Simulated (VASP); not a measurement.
# PbO (P4/nmm) in VASP: dielectric tensor with r2SCAN

Aim: the dielectric tensor of PbO with r2SCAN.

Program: VASP 6.6.1. These are calculated values, not measurements. Logs are shortened: lines on timing, memory, paths and dates and some standing lists are left out, and cuts for length are marked.

**1. The cell of the first run**

The structure is tetragonal, space group P4/nmm (No. 129). Conventional cell: a = 3.978 Å, b = 3.978 Å, c = 5.009 Å, α = 90.00°, β = 90.00°, γ = 90.00°. Pb (site symmetry 4mm) has 4 O at 2.32 Å within 3.1 Å. Within 3.1 Å of O (site symmetry -4m2) lie 4 Pb at 2.32 Å and 4 O at 2.81 Å.

**2. Dielectric tensor, r2SCAN**

Input file INCAR:

```
SYSTEM = PbO
ALGO = Normal ; EDIFF = 1E-8
ENCUT = 520 ; ISIF = 2
ISMEAR = 0 ; LASPH = .True.
LCALCEPS = .True. ; LCHARG = .False.
LMIXTAU = .True. ; LREAL = .False.
LWAVE = .False. ; METAGGA = R2SCAN
NELM = 60 ; PREC = Accurate
SIGMA = 0.01
```

Input file KPOINTS:

```
k-points
0
Gamma
  6 6 4
  0 0 0
```

Input file POSCAR:

```
PbO
1.0
    3.9784492919      0.0000000000      0.0000000000
    0.0000000000      3.9784492919      0.0000000000
    0.0000000000      0.0000000000      5.0093266658
Pb O
2 2
Direct
    0.0000000000      0.5000000000      0.2364092148
    0.5000000000      0.0000000000      0.7635907852
    0.5000000000      0.5000000000      0.0000000000
    0.0000000000      0.0000000000      0.0000000000
```

Potentials or basis: VASP PAW PBE potentials, release 64 (Pb_d, O).

Started as:

```
> cat potpaw_PBE.64/Pb_d/POTCAR potpaw_PBE.64/O/POTCAR > POTCAR
> mpirun -np 1 vasp_std > vasp.out
```

OUTCAR:

```text
SYSTEM = PbO
   EDIFF = 1E-8
   ENCUT = 520
   ISIF = 2
   ISMEAR = 0
   LASPH = .True.
   LREAL = .False.
   METAGGA = R2SCAN
   NELM = 60
   PREC = Accurate

 ion  position               nearest neighbor table
   1  0.000  0.500  0.236-   3 2.32   4 2.32   4 2.32   3 2.32   2 3.68   2 3.68   2 3.68   2 3.68
                             2 3.86   2 3.86   2 3.86   2 3.86
   2  0.500  0.000  0.764-   3 2.32   4 2.32   3 2.32   4 2.32   1 3.68   1 3.68   1 3.68   1 3.68
                             1 3.86   1 3.86   1 3.86   1 3.86
   3  0.500  0.500  0.000-   1 2.32   2 2.32   2 2.32   1 2.32
   4  0.000  0.000  0.000-   1 2.32   2 2.32   1 2.32   2 2.32

  LATTYP: Found a simple tetragonal cell.
 ALAT       =     3.9784492919
 C/A-ratio  =     1.2591153734

  Lattice vectors:

 A1 = (   3.9784492919,   0.0000000000,   0.0000000000)
 A2 = (   0.0000000000,   3.9784492919,   0.0000000000)
 A3 = (   0.0000000000,   0.0000000000,   5.0093266658)

Analysis of symmetry for initial positions (statically):
=====================================================================
 Subroutine PRICEL returns:
 Original cell was already a primitive cell.

 Routine SETGRP: Setting up the symmetry group for a
 simple tetragonal supercell.

 Subroutine GETGRP returns: Found 16 space group operations
 (whereof  8 operations were pure point group operations)
 out of a pool of 16 trial point group operations.

The static configuration has the point symmetry D_2d.
 The point group associated with its full space group is D_4h.

Analysis of symmetry for dynamics (positions and initial velocities):
=====================================================================
 Subroutine PRICEL returns:
 Original cell was already a primitive cell.

 Routine SETGRP: Setting up the symmetry group for a
 simple tetragonal supercell.

 Subroutine GETGRP returns: Found 16 space group operations
 (whereof  8 operations were pure point group operations)
 out of a pool of 16 trial point group operations.

The dynamic configuration has the point symmetry D_2d.
 The point group associated with its full space group is D_4h.

 Subroutine INISYM returns: Found 16 space group operations
 (whereof  8 operations are pure point group operations),
 and found     1 'primitive' translations

----------------------------------------------------------------------------------------

                                     Primitive cell

  volume of cell :      79.2879

  direct lattice vectors                    reciprocal lattice vectors
     3.978449292  0.000000000  0.000000000     0.251354215  0.000000000  0.000000000
     0.000000000  3.978449292  0.000000000     0.000000000  0.251354215  0.000000000
     0.000000000  0.000000000  5.009326666     0.000000000  0.000000000  0.199627628

  length of vectors
     3.978449292  3.978449292  5.009326666     0.251354215  0.251354215  0.199627628

  position of ions in fractional coordinates (direct lattice)
     0.000000000  0.500000000  0.236409215
     0.500000000  0.000000000  0.763590785
     0.500000000  0.500000000  0.000000000
     0.000000000  0.000000000  0.000000000

  ion indices of the primitive-cell ions
   primitive index   ion index
                 1           1
                 2           2
                 3           3
                 4           4

----------------------------------------------------------------------------------------

 KPOINTS: k-points

Automatic generation of k-mesh.
 Grid dimensions read from file:
 generate k-points for:    6    6    4

 Generating k-lattice:

  Cartesian coordinates                     Fractional coordinates (reciprocal lattice)
[... 49 lines left out ...]
   NGXF,Y,Z  is equivalent  to a cutoff of  25.07, 25.07, 26.55 a.u.
 SYSTEM =  PbO
   PREC   = accura    normal or accurate (medium, high low for compatibility)
   ISTART =      0    job   : 0-new  1-cont  2-samecut
   ICHARG =      2    charge: 1-file 2-atom 10-const
   ISPIN  =      1    spin polarized calculation?
   LNONCOLLINEAR =      F non collinear calculations
   LSORBIT =      F    spin-orbit coupling
   LASPH  =      T    aspherical Exc in radial PAW
   ENCUT  =  520.0 eV  38.22 Ry    6.18 a.u.   7.40  7.40  9.31*2*pi/ulx,y,z
   NELM   =     60;   NELMIN=  2; NELMDL= -5     # of ELM steps
   EDIFF  = 0.1E-07   stopping-criterion for ELM
   LREAL  =      F    real-space projection
   EDIFFG = 0.1E-06   stopping-criterion for IOM
   NSW    =      0    number of steps for IOM
   IBRION =     -1    ionic relax: 0-MD 1-quasi-New 2-CG
   NFREE  =      0    steps in history (QN), initial steepest desc. (CG)
   ISIF   =      2    stress and relaxation
   ISYM   =      2    0-nonsym 1-usesym 2-fastsym
   POTIM  = 0.5000    time-step for ionic-motion
   TEBEG  =    0.0;   TEEND  =   0.0 temperature during run
   PSTRESS=    0.0 pullay stress
   NELECT =      40.0000    total number of electrons
   NUPDOWN=      -1.0000    fix difference up-down
   EMIN   =  10.00;   EMAX   =-10.00  energy-range for DOS
   EFERMI =   0.00;   METHOD = LEGACY
   ISMEAR =     0;   SIGMA  =   0.01  broadening in eV -4-tet -1-fermi 0-gaus
   EFERMI_NEDOS =   21; number of points for ismear=-14 and -15
   IALGO  =     38    algorithm
   IMIX   =      4    mixing-type and parameters
     AMIX     =   0.40;   BMIX     =  1.00
     AMIX_MAG =   1.60;   BMIX_MAG =  1.00
  volume/ion in A,a.u.               =      19.82       133.77
  Fermi-wavevector in a.u.,A,eV,Ry     =   1.303244  2.462775 23.108756  1.698446
  Thomas-Fermi vector in A             =   2.434259
   LORBIT       =      0    0 simple, 1 ext, 2 COOP (PROOUT), +10 PAW based schemes
   METAGGA = R2SCAN    functional components
   LHFCALC =     F    Hartree Fock is set to
   AEXX    =    0.0000 exact exchange contribution
   IVDW    =     0    specifies the selected vdW correction
   LEPSILON=     F    determine dielectric tensor
   LRPA    =     F    only Hartree local field effects (RPA)
   LRPA       =     F
 non-spin polarized calculation
 Gauss-broadening in eV      SIGMA  =   0.01
  energy-cutoff  :      520.00
  volume of cell :       79.29
 maximum number of plane-waves:      2170
 NGX is ok and might be reduce to    30
   NGX = 15   NGY = 15   NGZ = 19

 Total electronic dipole moment: p[elc]=(     0.02284     0.00000     0.00000 ) |e| Angst

 Total electronic dipole moment: p[elc]=(     0.00000    -0.00000    -0.00000 ) |e| Angst

 number of electron      39.9999998 magnetization

 Free energy of the ion-electron system (eV)
  ---------------------------------------------------
  ext. energy  EPLUGINS =         0.00000000
  ---------------------------------------------------
  free energy    TOTEN  =      -129.50073755 eV

  energy without entropy =     -129.50073755  energy(sigma->0) =     -129.50073755

 E-fermi :   5.0017     XC(G=0): -10.4672

 val. band max:        4.9383624532   @ k =   0.0000   0.0000   0.0000
 cond. band min:   10000.0000000000   @ k =   0.0000   0.0000   0.0000
 fundamental gap:   9995.0616375468
 Fermi energy:         5.0016694804

 k-point     1 :       0.0000    0.0000    0.0000
  band No.  band energies     occupation
      1     -14.5407      2.00000
      2     -13.9100      2.00000
      3     -11.6184      2.00000
      4     -11.6184      2.00000
      5     -11.5475      2.00000
      6     -11.5425      2.00000
[... 637 lines left out ...]
     23   10000.0000      0.00000
     24   10000.0000      0.00000

 [... further k-points ...]

------------------------ aborting loop because EDIFF is reached ----------------------------------------

            Ionic dipole moment: p[ion]=(   -39.78449   -39.78449     0.00000 ) |e| Angst

 Total electronic dipole moment: p[elc]=(    -0.00000     0.00000     0.02050 ) |e| Angst

 MACROSCOPIC STATIC DIELECTRIC TENSOR (including local field effects)
 ------------------------------------------------------
           6.213015     0.000000     0.000000
          -0.000000     6.213015     0.000000
          -0.000000     0.000000     5.677489
 ------------------------------------------------------

 PIEZOELECTRIC TENSOR (including local field effects) (e Angst)
          XX          YY          ZZ          XY          YZ          ZX
  --------------------------------------------------------------------------------
  x     0.00000    -0.00000     0.00000     0.00000     0.00000     0.00000
  y     0.00000     0.00000     0.00000     0.00000     0.00000     0.00000
  z     0.00000     0.00000     0.00000     0.00000     0.00000     0.00000

 PIEZOELECTRIC TENSOR (including local field effects) (C/m^2)
          XX          YY          ZZ          XY          YZ          ZX
  --------------------------------------------------------------------------------
  x     0.00000    -0.00000     0.00000     0.00000     0.00000     0.00000
  y     0.00000     0.00000     0.00000     0.00000     0.00000     0.00000
  z     0.00000     0.00000     0.00000     0.00000     0.00000     0.00000

 BORN EFFECTIVE CHARGES (including local field effects) (in |e|, cummulative output)
 ---------------------------------------------------------------------------------
 ion    1
    1     3.18896     0.00000     0.00000
    2     0.00000     3.18896     0.00000
    3     0.00000     0.00000     2.34188
 ion    2
    1     3.18896     0.00000     0.00000
    2     0.00000     3.18896     0.00000
    3     0.00000     0.00000     2.34188
 ion    3
    1    -3.18896     0.00000    -0.00000
    2     0.00000    -3.18896     0.00000
    3     0.00000     0.00000    -2.34188
 ion    4
    1    -3.18896     0.00000     0.00000
    2     0.00000    -3.18896     0.00000
    3     0.00000     0.00000    -2.34188

  FORCE on cell =-STRESS in cart. coord.  units (eV):
  Direction    XX          YY          ZZ          XY          YZ          ZX
  --------------------------------------------------------------------------------------
  -------------------------------------------------------------------------------------
  Total        0.8877450      0.8877450      0.7880632      0.0000000      0.0000000      0.0000000
  in kB       17.9387357     17.9387357     15.9244564      0.0000000      0.0000000      0.0000000
  external PRESSURE =      17.2673093 kB  Pullay stress =       0.0000000 kB

 VOLUME and BASIS-vectors are now :
 -----------------------------------------------------------------------------
  energy-cutoff  :      520.00
  volume of cell :       79.29
      direct lattice vectors                 reciprocal lattice vectors
     3.978449292  0.000000000  0.000000000     0.251354215  0.000000000  0.000000000
     0.000000000  3.978449292  0.000000000     0.000000000  0.251354215  0.000000000
     0.000000000  0.000000000  5.009326666     0.000000000  0.000000000  0.199627628

 POSITION                                       TOTAL-FORCE (eV/Angst)
 -----------------------------------------------------------------------------------
      0.00000      1.98922      1.18425         0.000000      0.000000      0.096145
      1.98922      0.00000      3.82508         0.000000     -0.000000     -0.096145
      1.98922      1.98922      0.00000         0.000000      0.000000      0.000000
      0.00000      0.00000      0.00000         0.000000     -0.000000      0.000000
 -----------------------------------------------------------------------------------
    total drift:                                0.000000      0.000000     -0.000000

  FREE ENERGIE OF THE ION-ELECTRON SYSTEM (eV)
  ---------------------------------------------------
  free  energy   TOTEN  =      -129.5007375478 eV

  energy  without entropy=     -129.5007375478  energy(sigma->0) =     -129.50073755
```

Run time: 81 min. Hardware: 1 thread of Oxide Virtual Turin-like, shared host; peak memory 0.44 GiB.

What came out:

* Band gap on the k mesh: 1.53 eV (least direct gap 2.69 eV)
* Electronic dielectric tensor (diagonal): 6.21, 6.21, 5.68
* Born charges (mean of the diagonal): Pb +2.91; O -2.91 e

Levels at points of the mesh, in eV from the valence-band top:
```csv
k point,band 16,band 17,band 18,band 19,band 20,band 21,band 22,band 23,band 24
"(0.00, 0.00, 0.00)",-4.44,-1.84,-1.80,-1.80,0.00,2.80,5.87,6.06,6.06
"(0.50, 0.00, 0.00)",-3.33,-3.16,-3.16,-1.73,-1.73,3.77,3.77,7.05,7.05
"(0.50, 0.50, 0.00)",-3.58,-1.75,-1.75,-1.16,-1.16,1.54,1.54,5.70,5.70
"(0.00, 0.00, 0.50)",-4.29,-1.88,-1.83,-1.83,-1.01,2.32,4.39,4.39,4.51
"(0.50, 0.00, 0.50)",-3.80,-3.13,-3.13,-1.07,-1.07,3.41,3.41,6.77,6.77
"(0.50, 0.50, 0.50)",-4.01,-2.33,-2.33,-1.16,-1.16,3.81,3.81,5.22,5.22
```

Electronic dielectric tensor:
```
6.21 0.00 0.00
0.00 6.21 0.00
0.00 0.00 5.68
```

Born effective charge tensors (e):
atom 1, Pb
```
3.19 0.00 0.00
0.00 3.19 0.00
0.00 0.00 2.34
```
atom 2, Pb
```
3.19 0.00 0.00
0.00 3.19 0.00
0.00 0.00 2.34
```
atom 3, O
```
-3.19  0.00  0.00
 0.00 -3.19  0.00
 0.00  0.00 -2.34
```
atom 4, O
```
-3.19  0.00  0.00
 0.00 -3.19  0.00
 0.00  0.00 -2.34
```

Dipole moments of the cell (e·Å, modulo the quantum; the electronic one includes what the last applied field induces): ionic -39.784, -39.784, 0.000; electronic 0.000, 0.000, 0.021

Caveat: the PAW data sets were made with another functional, which shifts forces and pressure a little; spin-orbit coupling is left out, which moves the levels of the heavy elements.

Where the log of VASP gives a gap of about 10000 eV, its empty bands hold a placeholder energy. The results here don't use that gap.

Follow-up:

There is a warning in the output of the VASP run above:

```
One or more components of EFIELD_PEAD are too large for comfort. In
all probability, you are too near to the onset of Zener tunneling.
Possible SOLUTIONS:
) Choose a smaller electric field.
) Use a less dense grid of k-points.
```

The finite field is too strong for this gap and k mesh. Near the onset of Zener tunnelling the polarised state is no longer stable, and the response needn't be linear. A weaker field also needs a tight EDIFF, as the signal shrinks with it.

The run was repeated with this line in the INCAR, and nothing else changed:

```
EFIELD_PEAD = 0.002 0.002 0.002
```

The warning no longer appears.

|  | first run | second run |
| --- | --- | --- |
| electronic dielectric constant, mean of the diagonal | 6.03 | 6.14 |
| largest Born charge in size, mean of the diagonal (e) | 2.91 | 2.95 |

With the change the largest Born charge rises by 0.04 e and the dielectric constant rises by 0.11 (1.8 %). The weaker field's signal is nearer the noise of the electronic convergence, so the difference is a guide to the uncertainty rather than a correction.

Both runs used VASP 6.6.1, the later one in a build with local bug fixes that don't change this comparison. The second took 42 min on one core of an Intel Xeon Platinum 8375C, on a shared host.
